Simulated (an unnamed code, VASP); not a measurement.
# Cross-check of TiO2 (Rutile) between VASP and the unnamed code, part 2 of 2

One calculation is typed for both programs; each brings its own data sets. How far apart do they land? The cell is taken from a series of runs on this material, whose earlier steps may have relaxed, scaled, displaced or heated it; both programs get it as it stands.

VASP 6.6.1 and the unnamed code.

So far: The starting structure; VASP: G0W0 gap, r2SCAN, DFT+U.

## (3) the unnamed code: G0W0 gap, r2SCAN, DFT+U

Level of this step: the unnamed code beside VASP: G0W0 on Kohn-Sham DFT, plane waves, r2SCAN, DFT+U (unnamed code).

The unnamed code runs on its default PAW (the set named soft_2) files.

The same cell, functional and mesh now go to the unnamed code, which takes its cutoff from its data sets.

File input.yaml:

```yaml
crystal:
  lattice:
    - [4.5922, 0.0, 0.0]
    - [0.0, 4.5922, 0.0]
    - [0.0, 0.0, 2.9574]
  atoms:
    - { symbol: Ti, position: [0.0, 0.0, 0.0] }
    - { symbol: Ti, position: [0.5, 0.5, 0.5] }
    - { symbol: O, position: [0.30496, 0.30496, 0.0] }
    - { symbol: O, position: [0.19504, 0.80496, 0.5] }
    - { symbol: O, position: [0.69504, 0.69504, 0.0] }
    - { symbol: O, position: [0.80496, 0.19504, 0.5] }
kpoints:
  mp_grid: { grid: [4, 4, 6] }
hamiltonian:
  xc: r2scan
  hubbard: { sites: [{ species: Ti, l: d, u_eff: 4.0 }] }
scf:
  occupations: { method: fixed }
gw:
  n_empty_bands: 260
  ecut_chi: 150
  qp_bands: [v2, c2]
  qp_kpoints: band_edges
  screening: { model: contour_deformation }
```

On the command line:

```
$ dft run input.yaml --threads 3 --pin off --max-ram 64512MiB --backend cuda --devices 1 --max-vram 24GiB --events-out ev --progress --plain --runs-dir out
```

Numbers of over 12 decimals in the logs are rounded to 6 here.

What it wrote:

```text
Ti: projections on atomic orbitals take those of the free atom [Ne] 3s2 3p6 3d2 4s2, of charge +0.00 (hamiltonian.pseudopotentials.projection_atoms); the dataset's partial waves leave at most 4.1e-7 of an orbital's norm unspanned inside its sphere
O: projections on atomic orbitals take those of the free atom [He] 2s2 2p4, of charge +0.00 (hamiltonian.pseudopotentials.projection_atoms); the dataset's partial waves leave at most 1.9e-8 of an orbital's norm unspanned inside its sphere
GPUs: using 1 of 1 available (devices: 1).
Engine: dft, x86_64-unknown-linux-gnu
Pseudopotentials: kind: paw
Pseudopotential: Ti, paw, valence charge 12, recommended cutoff 500 eV (meta_gga), Ti.paw
Pseudopotential: O, paw, valence charge 6, recommended cutoff 500 eV (meta_gga), O.paw
Functional definition: r2SCAN
  parameter k0 = 0.174
  parameter k1 = 0.065
  parameter a1 = 4.9479
  exchange = r2scan_x(k0 = k0, k1 = k1, a1 = a1)
  correlation = r2scan_c
device memory: the entry about to start is reckoned to put 1.3 GiB on a device that reports 65.4 GiB free (of which the cap on the GPU budget leaves the run 24.0 GiB)
GPU FFT provider: cuFFT
GPU libraries: cuBLAS 13.8.2, cuFFT 12.4.0, cuSOLVER 12.3.4
Crystal: 6 atoms, lattice volume = 62.367 Å³
Basis set: ecut = 500 eV, 1559 PW (Γ), exchange–correlation on 144×144×96 points (64 copies of the dense FFT grid, shifted against one another)
Bands: 30, of which v1, the nominal top of the filled ones, is band 24 counted from 1 (23 counted from 0)
Symmetry: 16 space group operations
Space group: P42/mnm (ITA 136), of the structure as read, at distance tolerance 4.0e-5 Å
k-points: 24 of 96
Non-local potential: Ti, projectors of the file, l = 0: 3, l = 1: 2, l = 2: 3, l = 3: 1
Non-local potential: O, projectors of the file, l = 0: 2, l = 1: 2, l = 2: 1
PAW form: soft (Blöchl's): semilocal exchange-correlation on the pseudo side does not see the compensation charge
PAW frozen core: Ti, regenerated for the run's functional (the file was generated under x = pbe(κ = 0.804, μ = 0.219515), c = pbe(β = 0.066725))
PAW frozen core: O, regenerated for the run's functional (the file was generated under x = pbe(κ = 0.804, μ = 0.219515), c = pbe(β = 0.066725))
PAW one-centre angular grid: Ti, 590 points (default); XC on 160 Gauss nodes
PAW one-centre angular grid: O, 302 points (default); XC on 160 Gauss nodes
Initial density: superposition of atomic densities (chi_scale 0.1, normalization cell, long waves of neutral atoms under a Hubbard term (reshape's long-wave potential 0.00 eV rms, cloud 2.26 Å wide))
Initial wavefunctions: pseudopotential atomic-orbital guess
GPU buffer pool allocated for 31104 grid points (all kernels)
GPU transforms: local potential and band sums: pruned to the plane-wave sphere, on 36×36×24
Functional: x = r2scan, c = r2scan; τ floored in thin density (d = 2e-4 eV/Å³)
SCF iter   1: F=—  HF=-7286.827018 eV  |F-HF|=—  |Δ(HF+E_count)|=         —  Δρ=1.11e-1  dr2=8.07e0  dr2_τ=1.12e0  ethr=3.10e-3  ⟨swp⟩=4.0  Hψ=2735  notcnv=0  defer=49
preconditioner: auto → Resta (q_TF=auto, 2.612 Å⁻¹)  ε∞=6.2  [insulator: Δε(μ)=3.997 eV  Ē_g=11.656 eV  n_scr=18 (ndim 8)  ℏωp=26.6 eV  f_vac=0.000  ε∞_Penn≈6.2]
SCF iter   2: F=—  HF=-7285.943755 eV  |F-HF|=—  |Δ(HF+E_count)|=   8.83e-1  Δρ=4.94e-2  dr2=6.92e-1  dr2_τ=3.80e-1  ethr=3.10e-3  ⟨swp⟩=3.0  Hψ=1630  notcnv=0  defer=69
SCF iter   3: F=—  HF=-7286.096665 eV  |F-HF|=—  |Δ(HF+E_count)|=   1.53e-1  Δρ=2.60e-2  dr2=2.52e-1  dr2_τ=1.87e-2  ethr=1.44e-3  ⟨swp⟩=2.5  Hψ=1098  notcnv=0  defer=23
SCF iter   4: F=—  HF=-7286.182058 eV  |F-HF|=—  |Δ(HF+E_count)|=   8.54e-2  Δρ=8.80e-3  dr2=3.26e-2  dr2_τ=2.70e-3  ethr=5.25e-4  ⟨swp⟩=2.2  Hψ=1074  notcnv=0  defer=88
SCF iter   5: F=—  HF=-7286.189104 eV  |F-HF|=—  |Δ(HF+E_count)|=   7.05e-3  Δρ=1.67e-3  dr2=1.72e-3  dr2_τ=9.53e-5  ethr=6.80e-5  ⟨swp⟩=3.0  Hψ=1370  notcnv=0  defer=94
SCF iter   6: F=—  HF=-7286.189266 eV  |F-HF|=—  |Δ(HF+E_count)|=   1.62e-4  Δρ=3.42e-4  dr2=8.75e-5  dr2_τ=4.78e-6  ethr=3.58e-6  ⟨swp⟩=2.1  Hψ=1050  notcnv=0  defer=96
SCF iter   7: F=—  HF=-7286.189264 eV  |F-HF|=—  |Δ(HF+E_count)|=   1.63e-6  Δρ=4.75e-5  dr2=1.97e-6  dr2_τ=6.36e-8  ethr=1.82e-7  ⟨swp⟩=2.0  Hψ=1020  notcnv=0  defer=26
SCF iter   8: F=—  HF=-7286.189265 eV  |F-HF|=—  |Δ(HF+E_count)|=   7.58e-7  Δρ=2.30e-5  dr2=3.14e-7  dr2_τ=2.40e-8  ethr=4.10e-9  ⟨swp⟩=2.7  Hψ=1366  notcnv=0  defer=31
SCF iter   9: F=-7286.189265 eV  HF=-7286.189265 eV  |F-HF|=1.96e-8  |Δ(HF+E_count)|=   1.52e-8  Δρ=6.01e-6  dr2=2.50e-8  dr2_τ=1.66e-9  ethr=2.08e-10  ⟨swp⟩=5.5  Hψ=2233  notcnv=0
SCF 1 converged in 9 iterations: F = -7286.189265 eV  dr2 = 2.50e-8
  greatest PAW one-centre occupation: 1.000 electrons in one spin orbital (limit 2), on the Ti atom at site 1 (counted from 0), in its partial waves of l = 0
[...]
--- Band table (eV; the first three rows and the last of 24) ---
  k-point 0: bands = [... 20 lower, 8.3220, 8.6293, 8.6293, 9.1657, 11.9376, 12.1624, 12.4530, 12.4886, ... 2 higher]
  k-point 1: bands = [... 20 lower, 7.3740, 8.1655, 8.1655, 8.9677, 12.3316, 12.3320, 12.4652, 12.7326, ... 2 higher]
  k-point 2: bands = [... 20 lower, 7.0609, 7.4795, 7.4795, 8.1652, 12.3754, 12.6734, 13.2015, 13.2439, ... 2 higher]
  k-point 23: bands = [... 20 lower, 7.8895, 7.8895, 8.4069, 8.4069, 12.5889, 12.5889, 13.0245, 13.0245, ... 2 higher]
Occupation matrices written to <dir>
--- G₀W₀: contour deformation, 6 samples at zero and on the imaginary axis and 1 off it, 96 q-points, 260 empty bands' worth ---
  eigenvalues of the whole cell's RPA ε∞ on this k-mesh (on a slab, of 1 + 4πα/V) = 5.3890, 5.3890, 6.2836; static W/v taken at q = 0 is 0.175635
  bands read: the sum over 284 bands ends inside a degenerate multiplet in 1 slot, whose members it reads at an even weight; the widest, k=0: bands 284 to 285 (counted from 1) at 1/2 each
  gw.qp_kpoints: band_edges: 19 of 24 stored k-points solved, in 1 pass; an edge of the gap read off the rows below is read off those points alone
    valence top: of the k-points left out ik 8 came nearest to being solved in a further pass, in band 23 (counted from 1, as in the quasiparticle table): it holds the edge there only if its correction is more favourable than any solved in that band by at least 0.765 eV; those differ by 0.203 eV
    conduction bottom: of the k-points left out ik 7 came nearest to being solved in a further pass, in band 26 (counted from 1, as in the quasiparticle table): it holds the edge there only if its correction is more favourable than any solved in that band by at least 0.439 eV; those differ by 0.311 eV
    ik  band        ε_KS         Σx   Σc(E_QP)       V_xc       Z   E_QP_lin       E_QP  E_QP is
     0    23      8.6293   -26.4177     4.3396   -21.9770  0.7414     8.5280     8.5282  root
     0    24      9.1657   -26.5394     4.6344   -21.7642  0.7324     9.0246     9.0249  root
     0    25     11.9376   -13.0062    -6.8075   -19.9894  0.7351    12.1138    12.1133  root
     0    26     12.1624   -13.1589    -6.6253   -20.0653  0.7383    12.4449    12.4435  root
     1    23      8.1655   -25.8292     4.1402   -21.4886  0.7389     7.9645     7.9651  root
     1    24      8.9677   -26.3697     4.7294   -21.5007  0.7309     8.8278     8.8281  root
     1    25     12.3316   -13.5791    -6.7748   -20.7073  0.7347    12.6872    12.6850  root
     1    26     12.3320   -12.9278    -7.1808   -20.2574  0.7203    12.4812    12.4808  root
     2    23      7.4795   -25.7078     4.7268   -20.6925  0.7213     7.1892     7.1909  root
     2    24      8.1652   -25.2248     4.6991   -20.2809  0.7240     7.9193     7.9205  root
     2    25     12.3754   -13.2878    -7.0178   -20.4865  0.7194    12.5570    12.5563  root
     2    26     12.6734   -13.7074    -7.1913   -21.2669  0.7255    13.0441    13.0416  root
     3    23      7.6361   -25.8533     4.7251   -20.8417  0.7245     7.3481     7.3497  root
     3    24      7.6361   -25.8533     4.7251   -20.8417  0.7245     7.3481     7.3497  root
     3    25     12.8714   -13.9491    -7.0798   -21.3653  0.7081    13.2101    13.2077  root
     3    26     12.8714   -13.9491    -7.0798   -21.3653  0.7081    13.2101    13.2077  root
     4    23      8.2720   -25.9230     4.4249   -21.3405  0.7318     8.1140     8.1144  root
     4    24      8.9084   -26.2986     4.6641   -21.4749  0.7311     8.7483     8.7488  root
     4    25     12.1791   -13.2326    -6.7957   -20.2641  0.7310    12.4158    12.4148  root
     4    26     12.5155   -13.0829    -6.7914   -20.1268  0.7276    12.7692    12.7680  root
     5    23      8.0877   -25.6742     4.4254   -21.0212  0.7301     7.8591     7.8601  root
     5    24      8.7637   -26.1615     4.6718   -21.3223  0.7300     8.5958     8.5963  root
     5    25     12.4164   -13.1413    -7.0908   -20.4262  0.7209    12.6112    12.6105  root
     5    26     12.6806   -13.8023    -6.8995   -20.9998  0.7198    12.9804    12.9786  root
[...]
21    23      7.6228   -26.2171     4.2927   -21.7125  0.7426     7.4101     7.4108  root
    21    24      7.6228   -26.2171     4.2927   -21.7125  0.7426     7.4101     7.4108  root
    21    25     12.3259   -13.5680    -6.8541   -20.7350  0.7299    12.6405    12.6388  root
    21    26     12.3259   -13.5680    -6.8541   -20.7350  0.7299    12.6405    12.6388  root
    23    23      8.4069   -26.3856     4.5228   -21.6682  0.7362     8.2117     8.2123  root
    23    24      8.4069   -26.3856     4.5228   -21.6682  0.7362     8.2117     8.2123  root
    23    25     12.5889   -13.3152    -6.9499   -20.4815  0.7174    12.8061    12.8052  root
    23    26     12.5889   -13.3152    -6.9499   -20.4815  0.7174    12.8061    12.8052  root
```

Wall time 21 s (1 × NVIDIA H100 80GB HBM3 (shared by up to 3 runs) with 3 threads of AMD EPYC 7R13 (Zen 3), shared host).

## (4) Side by side

Known differences besides the potentials themselves: U acts on the PAW sphere in VASP and on atomic orbitals in the unnamed code, so only states and trends compare; VASP keeps PBE cores, the unnamed code makes them for the functional; fixed occupations in the unnamed code, narrow Gaussian smearing in VASP; the cutoff is 500 eV in the unnamed code and 440 eV in VASP; the unnamed code integrates over frequency by contour deformation, VASP on a grid of NOMEGA points; the unnamed code's G0W0 levels solve the quasiparticle equation, VASP's are linearised. Total energies have different zeros and are not compared.

Both answers:

```csv
quantity,unnamed code,VASP,difference
G0W0 gap on the mesh (eV),3.08,3.10,-0.02
Kohn-Sham gap under it (eV),2.73,2.76,-0.02
```

## (5) Outcome

```json
{
 "difference in G0W0 gap on the mesh (G0W0 gap, r2SCAN, DFT+U)": "-0.019 eV"
}
```

What this shows: The difference in G0W0 gap on the mesh is -0.019 eV (G0W0 gap, r2SCAN, DFT+U). How closely two codes agree says nothing of how well the functional describes the real material.

## A fault in the set-up: too few frequencies

The run discussed here is from an earlier part, so its input isn't shown above.

One setting of VASP's G0W0 run needs a second look, although the log doesn't warn of it: the frequency grid. NOMEGA = 64 has to cover frequencies up to 437 eV, and near 10 eV its points are 1.10 eV apart. A coarse grid also brings a wide broadening, because the default CSHIFT goes as OMEGAMAX/NOMEGA, and that shifts the quasiparticle levels.

The cure is more frequencies, with the end of the grid's dense part (OMEGAMAX) set by hand. CSHIFT is fixed as well, or the broadening would change with every grid. After a fresh ground state and empty bands, the GW step runs with these changes:

```diff
-NOMEGA = 64
+NOMEGA = 384
+MAXMEM = 1400
+OMEGAMAX = 30
+CSHIFT = 0.2
```

MAXMEM only caps each rank's memory. The series that tests it:

| run | NOMEGA | OMEGAMAX (eV) | CSHIFT (eV) | spacing near 10 eV (eV) | gap (eV) |
| --- | --- | --- | --- | --- | --- |
| first run | 64 | default | default | 1.10 | 3.100 |
| the same again | 64 | default | default | 1.10 | 3.101 |
| test | 192 | 30 | 0.4 | 0.31 | 3.010 |
| test | 192 | 30 | 0.2 | 0.31 | 2.982 |
| rerun | 384 | 30 | 0.2 | 0.15 | 2.984 |

Doubling the grid from 192 to 384 points moves the gap by 2 meV. Halving the broadening from 0.4 to 0.2 eV moves it by 28 meV. So the frequency integration is now good to about 0.03 eV. The first run was on 8 MPI ranks of Intel Xeon Platinum 8488C (Sapphire Rapids), shared host. The new runs used another build of VASP 6.6.1, on 16 MPI ranks of AMD EPYC (Zen 4) in a virtual machine, shared host.

The quasiparticle gap on this mesh is 2.98 eV, not 3.10 eV: the first grid put it 0.12 eV (4 %) too high. The GW correction to the starting gap is +0.23 eV in place of +0.35 eV. Any other number that rests on VASP's first quasiparticle levels is still that of the coarse grid. The reruns keep the bands, response cutoff and k mesh of the first, so they say nothing about convergence in those.

Beside the unnamed code, whose run is unchanged:

| quantity (eV) | unnamed code | VASP, first | VASP, rerun | difference, first | difference, rerun |
| --- | --- | --- | --- | --- | --- |
| G0W0 gap | 3.08 | 3.10 | 2.98 | -0.02 | +0.10 |

The two programs' G0W0 gaps were 0.02 eV apart, and now are 0.10 eV apart. The difference has changed sign.

[Lines on the potential files, build, host, timing and source positions are cut from VASP's logs without a mark.]

[Logs are printed without paths, hosts, clocks, repeated set-up lines and the standing remarks that a program may print on its own settings, such as how far it seeks lower states.]

[Hosts, paths, dates, database ids (printed as entryN), source tags and the programs' standing remarks are cut or masked in the printed files.]
